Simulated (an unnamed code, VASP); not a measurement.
**Two plane-wave programs on B**

```xyz
7
Lattice="2.3913 0.0000 0.0000 -1.1957 2.0709 0.0000 0.0000 0.0000 9.1758" Properties=species:S:1:pos:R:3 pbc="T T T"
B     0.0000    0.0000    0.0000
B     0.0000    1.3806    1.3441
B     0.0000    0.0000    2.6343
B     1.1957    0.6903    3.9629
B     0.0000    1.3806    5.2129
B     0.0000    0.0000    6.5415
B     1.1957    0.6903    7.8317
```

Alike in both runs: task relaxation of cell and atoms; functional PBE; k mesh 18 × 18 × 4; occupations gaussian, width 0.1 eV; no spin polarisation.

```csv
,VASP,unnamed code
version,VASP 6.6.1,unnamed code
potentials or method,"VASP PAW PBE potentials, release 64 (B), cutoff 600 eV","scalar-relativistic, plane waves, PAW"
valence electrons in the cell,21,21
```

The unnamed code gave:

```
gap on the k mesh at the Fermi level, each at its own relaxed structure (eV)  : none
relaxed volume (Å³/atom)                                                      : 6.46
relaxed length of the cell vector where the two differ most in proportion (Å) : 2.372
```

**Question.** Estimate VASP's values.

**Answer.** gap on the k mesh at the Fermi level, each at its own relaxed structure (eV): none; relaxed volume (Å³/atom): 6.45; relaxed length of the cell vector where the two differ most in proportion (Å): 2.371.

A gap of «none» marks a metal or a gap that the smearing closes.

Noted on VASP's run: too few bands were computed for a metal, which may touch its energy and stress.

Run times:

|  | VASP | unnamed code |
| --- | --- | --- |
| wall time | not given | 22 s |
| run on | 1 core | 1 thread |
| processor | Intel Xeon Platinum 8488C (Sapphire Rapids) | Intel Xeon 6975P-C (Granite Rapids) |
| launch command | `mpirun -np 1 vasp_std > vasp.out` | `dft run input.yaml --threads 1 --pin off --max-ram 2560MiB --backend cpu --events-out ev --progress --plain --runs-dir out` |

Each run was timed once on a host shared with other jobs, which can slow it. The unnamed code's time covers its whole relaxation, of 7 steps. The unnamed code was a development build. These times show the scale of the cost.

A closer look at the VASP input:

There is a warning in the output of the VASP run above:

```
Your highest band is occupied at some k-points! Unless you are
performing a calculation for an insulator or semiconductor, without
unoccupied bands, you have included TOO FEW BANDS!! Please increase
the parameter NBANDS in file INCAR to ensure that the highest band
is unoccupied at all k-points. It is always recommended to include
a few unoccupied bands to accelerate the convergence of
molecular-dynamics runs (even for insulators or semiconductors),
since the presence of unoccupied bands improves wavefunction
prediction and helps to suppress 'band-crossings'.
```

With 14 bands the highest one wasn't always empty. A run without an empty band can't tell whether further states should be occupied, and if they should, its results are off.

The run was repeated with this line in the INCAR, all else as before:

```
NBANDS = 20
```

The warning no longer appears.

|  | first run | second run |
| --- | --- | --- |
| relaxed volume per atom (Å³) | 6.45 | 6.45 |
| relaxed length of the first cell vector (Å) | 2.371 | 2.371 |

Here the values hardly move, which could only be known by checking.

Both runs used VASP 6.6.1, the later one in a build with local bug fixes.
